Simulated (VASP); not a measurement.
# MgSe in VASP: work function with PBE

Aim: the work function of MgSe with PBE.

Everything below comes from runs of VASP 6.6.1. Logs are shortened: lines on timing, memory, paths and dates and some standing lists are left out, and cuts for length are marked.

### Step 1. The structure

The cell holds a slab with vacuum, 8 atoms: a = 3.892 Å, b = 3.892 Å, c = 13.257 Å, α = 90.00°, β = 90.00°, γ = 90.00°.

The cell was built by a generator and needn't be a form met in nature.

### Step 2. Work function, PBE

File INCAR:

```
PREC     = Accurate       # precision mode
ENCUT    = 520            # plane-wave cutoff, eV
EDIFF    = 1E-6           # SCF threshold, eV
ISMEAR   = 0              # smearing method
SIGMA    = 0.03           # smearing width, eV
LREAL    = F              # projectors in reciprocal space
LASPH    = T              # aspherical terms in the spheres
NELM     = 60             # most SCF steps
ALGO     = Normal         # electronic algorithm
ISIF     = 2              # what is computed and relaxed
LWAVE    = F              # write WAVECAR
LCHARG   = T              # write CHGCAR
LDIPOL   = T            
IDIPOL   = 3            
DIPOL    = 0.5 0.5 0.500
GGA      = PE             # functional
LVHAR    = T            
LVACPOTAV= T            
KPAR     = 2
```

File KPOINTS:

```
regular mesh
0
Gamma
  7 7 1
```

File POSCAR:

```
MgSe                                    
1.0
    3.8921703300      0.0000000000      0.0000000000
    0.0000000000      3.8921703300      0.0000000000
    0.0000000000      0.0000000000     13.2565400000
  Mg              Se            
     4     4
Direct
     0.0000000000000000    1.0000000000000000    0.2011547073252952
     0.5000000000000000    0.5000000000000000    0.3862816677970425
     0.0000000000000000    0.0000000000000000    0.6137183322029575
     0.5000000000000000    0.5000000000000000    0.7988452926747048
     0.5000000000000000    0.5000000000000000    0.1793289795987751
     0.0000000000000000    0.0000000000000000    0.4000617515368582
     0.5000000000000000    0.5000000000000000    0.5999382484631418
     0.0000000000000000    0.0000000000000000    0.8206710204012247
```

Potentials or basis: VASP PAW PBE potentials, release 64 (Mg, Se).

Run with:

```
$ cat potpaw_PBE.64/Mg/POTCAR potpaw_PBE.64/Se/POTCAR > POTCAR
$ mpirun -np 2 vasp_std > vasp.out
```

OUTCAR:

```text
PREC = Accurate
   ENCUT = 520
   EDIFF = 1E-6
   ISMEAR = 0
   LREAL = F
   LASPH = T
   NELM = 60
   ISIF = 2
   GGA = PE

 ion  position               nearest neighbor table
   1  0.000  0.000  0.201-   6 2.64   5 2.77   5 2.77   5 2.77   5 2.77
   2  0.500  0.500  0.386-   5 2.74   6 2.76   6 2.76   6 2.76   6 2.76   7 2.83
   3  0.000  0.000  0.614-   8 2.74   7 2.76   7 2.76   7 2.76   7 2.76   6 2.83
   4  0.500  0.500  0.799-   7 2.64   8 2.77   8 2.77   8 2.77   8 2.77
   5  0.500  0.500  0.179-   2 2.74   1 2.77   1 2.77   1 2.77   1 2.77
   6  0.000  0.000  0.400-   1 2.64   2 2.76   2 2.76   2 2.76   2 2.76   3 2.83
   7  0.500  0.500  0.600-   4 2.64   3 2.76   3 2.76   3 2.76   3 2.76   2 2.83
   8  0.000  0.000  0.821-   3 2.74   4 2.77   4 2.77   4 2.77   4 2.77

  LATTYP: Found a simple tetragonal cell.
 ALAT       =     3.8921703300
 C/A-ratio  =     3.4059506332

  Lattice vectors:

 A1 = (   3.8921703300,   0.0000000000,   0.0000000000)
 A2 = (   0.0000000000,   3.8921703300,   0.0000000000)
 A3 = (   0.0000000000,   0.0000000000,  13.2565400000)

Analysis of symmetry for initial positions (statically):
=====================================================================
 Subroutine PRICEL returns:
 Original cell was already a primitive cell.

 Routine SETGRP: Setting up the symmetry group for a
 simple tetragonal supercell.

 Subroutine GETGRP returns: Found 16 space group operations
 (whereof  8 operations were pure point group operations)
 out of a pool of 16 trial point group operations.

The static configuration has the point symmetry C_4v.
 The point group associated with its full space group is D_4h.

Analysis of symmetry for dynamics (positions and initial velocities):
=====================================================================
 Subroutine PRICEL returns:
 Original cell was already a primitive cell.

 Routine SETGRP: Setting up the symmetry group for a
 simple tetragonal supercell.

 Subroutine GETGRP returns: Found 16 space group operations
 (whereof  8 operations were pure point group operations)
 out of a pool of 16 trial point group operations.

The dynamic configuration has the point symmetry C_4v.
 The point group associated with its full space group is D_4h.

 Subroutine INISYM returns: Found 16 space group operations
 (whereof  8 operations are pure point group operations),
 and found     1 'primitive' translations

----------------------------------------------------------------------------------------

[... 98 lines left out ...]
   TEBEG  =    0.0;   TEEND  =   0.0 temperature during run
   PSTRESS=    0.0 pullay stress
   NELECT =      32.0000    total number of electrons
   NUPDOWN=      -1.0000    fix difference up-down
   EMIN   =  10.00;   EMAX   =-10.00  energy-range for DOS
   EFERMI =   0.00;   METHOD = LEGACY
   ISMEAR =     0;   SIGMA  =   0.03  broadening in eV -4-tet -1-fermi 0-gaus
   EFERMI_NEDOS =   21; number of points for ismear=-14 and -15
   IALGO  =     38    algorithm
   IMIX   =      4    mixing-type and parameters
     AMIX     =   0.40;   BMIX     =  1.00
     AMIX_MAG =   1.60;   BMIX_MAG =  1.00
  volume/ion in A,a.u.               =      25.10       169.40
  Fermi-wavevector in a.u.,A,eV,Ry     =   0.887538  1.677203 10.717627  0.787723
  Thomas-Fermi vector in A             =   2.008849
   LORBIT       =      0    0 simple, 1 ext, 2 COOP (PROOUT), +10 PAW based schemes
   GGA     = PE    functional components
   LHFCALC =     F    Hartree Fock is set to
   AEXX    =    0.0000 exact exchange contribution
   IVDW    =     0    specifies the selected vdW correction
   LEPSILON=     F    determine dielectric tensor
   LRPA    =     F    only Hartree local field effects (RPA)
 non-spin polarized calculation
 Gauss-broadening in eV      SIGMA  =   0.03
  energy-cutoff  :      520.00
  volume of cell :      200.82
 maximum number of plane-waves:      5424
 NGX is ok and might be reduce to    30
   NGX = 15   NGY = 15   NGZ = 49

 number of electron      32.0000001 magnetization

 dipolmoment           0.000000      0.000000     -0.000000 electrons x Angstroem

 Free energy of the ion-electron system (eV)
  ---------------------------------------------------
  entropy T*S    EENTRO =        -0.00000000
  ext. energy  EPLUGINS =         0.00000000
  ---------------------------------------------------
  free energy    TOTEN  =       -29.40783704 eV

  energy without entropy =      -29.40783704  energy(sigma->0) =      -29.40783704

 E-fermi :   1.6504     XC(G=0):  -8.3372

 val. band max:        1.4697996682   @ k =   0.1429   0.0000   0.0000
 cond. band min:       3.5596320563   @ k =   0.0000   0.0000   0.0000
 fundamental gap:      2.0898323882
 Fermi energy:         1.6504420804

 k-point     1 :       0.0000    0.0000    0.0000
  band No.  band energies     occupation
      1     -11.0074      2.00000
      2     -10.5395      2.00000
      3     -10.1370      2.00000
      4      -9.8864      2.00000
      5      -2.1872      2.00000
      6      -1.2004      2.00000
[... 229 lines left out ...]
     20       5.0334      0.00000
     21       6.0783      0.00000

------------------------ aborting loop because EDIFF is reached ----------------------------------------

  FORCE on cell =-STRESS in cart. coord.  units (eV):
  Direction    XX          YY          ZZ          XY          YZ          ZX
  --------------------------------------------------------------------------------------
  -------------------------------------------------------------------------------------
  Total       -2.5922600     -2.5922600     -0.4309686      0.0000000      0.0000000      0.0000000
  in kB      -20.6811784    -20.6811784     -3.4382884      0.0000000      0.0000000      0.0000000
  external PRESSURE =     -14.9335484 kB  Pullay stress =       0.0000000 kB

 VOLUME and BASIS-vectors are now :
 -----------------------------------------------------------------------------
  energy-cutoff  :      520.00
  volume of cell :      200.82
      direct lattice vectors                 reciprocal lattice vectors
     3.892170330  0.000000000  0.000000000     0.256926063  0.000000000  0.000000000
     0.000000000  3.892170330  0.000000000     0.000000000  0.256926063  0.000000000
     0.000000000  0.000000000 13.256540000     0.000000000  0.000000000  0.075434465

 POSITION                                       TOTAL-FORCE (eV/Angst)
 -----------------------------------------------------------------------------------
      0.00000      0.00000      2.66662        -0.000000     -0.000000     -0.003773
      1.94609      1.94609      5.12076        -0.000000     -0.000000     -0.002822
      0.00000      0.00000      8.13578        -0.000000      0.000000      0.002822
      1.94609      1.94609     10.58992         0.000000      0.000000      0.003773
      1.94609      1.94609      2.37728         0.000000     -0.000000      0.000240
      0.00000      0.00000      5.30343        -0.000000     -0.000000      0.002796
      1.94609      1.94609      7.95311         0.000000      0.000000     -0.002796
      0.00000      0.00000     10.87926        -0.000000      0.000000     -0.000240
 -----------------------------------------------------------------------------------
    total drift:                                0.000000      0.000000     -0.000000

  FREE ENERGIE OF THE ION-ELECTRON SYSTEM (eV)
  ---------------------------------------------------
  free  energy   TOTEN  =       -29.4078370388 eV

  energy  without entropy=      -29.4078370388  energy(sigma->0) =      -29.40783704
```

OSZICAR:

```text
N       E                     dE             d eps       ncg     rms          rms(c)
DAV:   1     0.159264706788E+03    0.15926E+03   -0.11867E+04   420   0.123E+03
DAV:   2    -0.133050525029E+02   -0.17257E+03   -0.16498E+03   589   0.177E+02
DAV:   3    -0.305487048673E+02   -0.17244E+02   -0.17121E+02   505   0.642E+01
DAV:   4    -0.309208289488E+02   -0.37212E+00   -0.37149E+00   500   0.108E+01
DAV:   5    -0.309285352091E+02   -0.77063E-02   -0.77048E-02   511   0.160E+00    0.601E+00
DAV:   6    -0.296269956011E+02    0.13015E+01   -0.22542E+00   495   0.574E+00    0.380E+00
DAV:   7    -0.294042154036E+02    0.22278E+00   -0.95400E-01   500   0.389E+00    0.172E+00
DAV:   8    -0.294054181951E+02   -0.12028E-02   -0.52400E-02   511   0.128E+00    0.187E-01
DAV:   9    -0.294065698946E+02   -0.11517E-02   -0.62071E-03   490   0.435E-01    0.164E-01
DAV:  10    -0.294071183196E+02   -0.54843E-03   -0.10436E-03   519   0.171E-01    0.832E-02
DAV:  11    -0.294077922502E+02   -0.67393E-03   -0.10687E-03   475   0.158E-01    0.638E-02
DAV:  12    -0.294078169009E+02   -0.24651E-04   -0.16387E-04   575   0.842E-02    0.290E-02
DAV:  13    -0.294078307716E+02   -0.13871E-04   -0.10606E-04   516   0.500E-02    0.113E-02
DAV:  14    -0.294078337227E+02   -0.29511E-05   -0.67013E-06   495   0.151E-02    0.768E-03
DAV:  15    -0.294078369907E+02   -0.32680E-05   -0.83722E-06   470   0.145E-02    0.380E-03
DAV:  16    -0.294078370388E+02   -0.48130E-07   -0.11112E-06   366   0.761E-03
   1 F= -.29407837E+02 E0= -.29407837E+02  d E =-.248990E-18
```

stdout:

```text
POSCAR found type information on POSCAR MgSe
 POSCAR found :  2 types and       8 ions
 scaLAPACK will be used
 LDA part: xc-table for (Slater+PW92), standard interpolation
 POSCAR, INCAR and KPOINTS ok, starting setup
 FFT: planning ... GRIDC
[... 62 lines left out ...]
|                                                                             |
|     Did not find any points to average over, which means that no vacuum     |
|     field-free region was found. Please increase the size of  your cell     |
|     in the dimension of the dipole correction to obtain accurate            |
|     workfunction values.                                                    |
|                                                                             |
 -----------------------------------------------------------------------------
```

Wall time 60 s (2 MPI ranks of Intel Xeon Platinum 8259CL at 2.50GHz (Skylake/Cascade Lake), shared host); peak memory 0.28 GiB.

What came out:

* Free energy: -29.4078 eV
* Largest force: 0.004 eV/Å
* Band gap on the k mesh: 2.09 eV, indirect (least direct gap 2.10 eV)

Forces in eV/Å, atoms in the order of the input:
```
Mg   0.000  0.000 -0.004
Mg   0.000  0.000 -0.003
Mg   0.000  0.000  0.003
Mg   0.000  0.000  0.004
Se   0.000  0.000  0.000
Se   0.000  0.000  0.003
Se   0.000  0.000 -0.003
Se   0.000  0.000  0.000
```

Levels at points of the mesh, in eV from the valence-band top:
```
           k point  band 13  band 14  band 15  band 16  band 17  band 18  band 19  band 20
(0.00, 0.00, 0.00)    -0.42    -0.31    -0.01    -0.01     2.09     2.24     3.43     3.59
```

As with any semilocal functional, this PBE gap is likely too small.

Follow-up:

The output of the VASP run above holds a warning:

```
The minimum charge density times volume of the cell along the axis
of the dipole correction is larger 1E-1, which could mean that your
workfunction is not accurate as there is no field free region in
your cell. Please consider either increasing the size of your cell
along the dipole correction (vacuum dimension) or perhaps
increasing the precision of your calculation.
```

The vacuum is too thin. The density hasn't died away where the dipole correction puts its step in the potential, so the correction isn't reliable.

The run was repeated with 8 Å more vacuum around the slab, and nothing else changed.

The warning no longer appears.

|  | first run | second run |
| --- | --- | --- |
| gap on the k mesh (eV) | 2.09 | 2.18 |
| energy per atom, σ → 0 (eV) | -3.6760 | -3.6731 |
| largest force on an atom (eV/Å) | 0.004 | 0.027 |

With the change the gap rises by 0.09 eV and the energy per atom rises by 0.0029 eV. As far as this setting goes, the second run's values are the better ones. The other settings are as before, and weren't tested. A separate warning, that VASP found no points to average the vacuum level over, does appear in the second run's output, so the level should be checked against the potential.

Both runs used VASP 6.6.1, the later one in a build with local bug fixes that don't change this comparison. The second took 68 s on one core of an Intel Xeon 6975P-C, on a shared host.
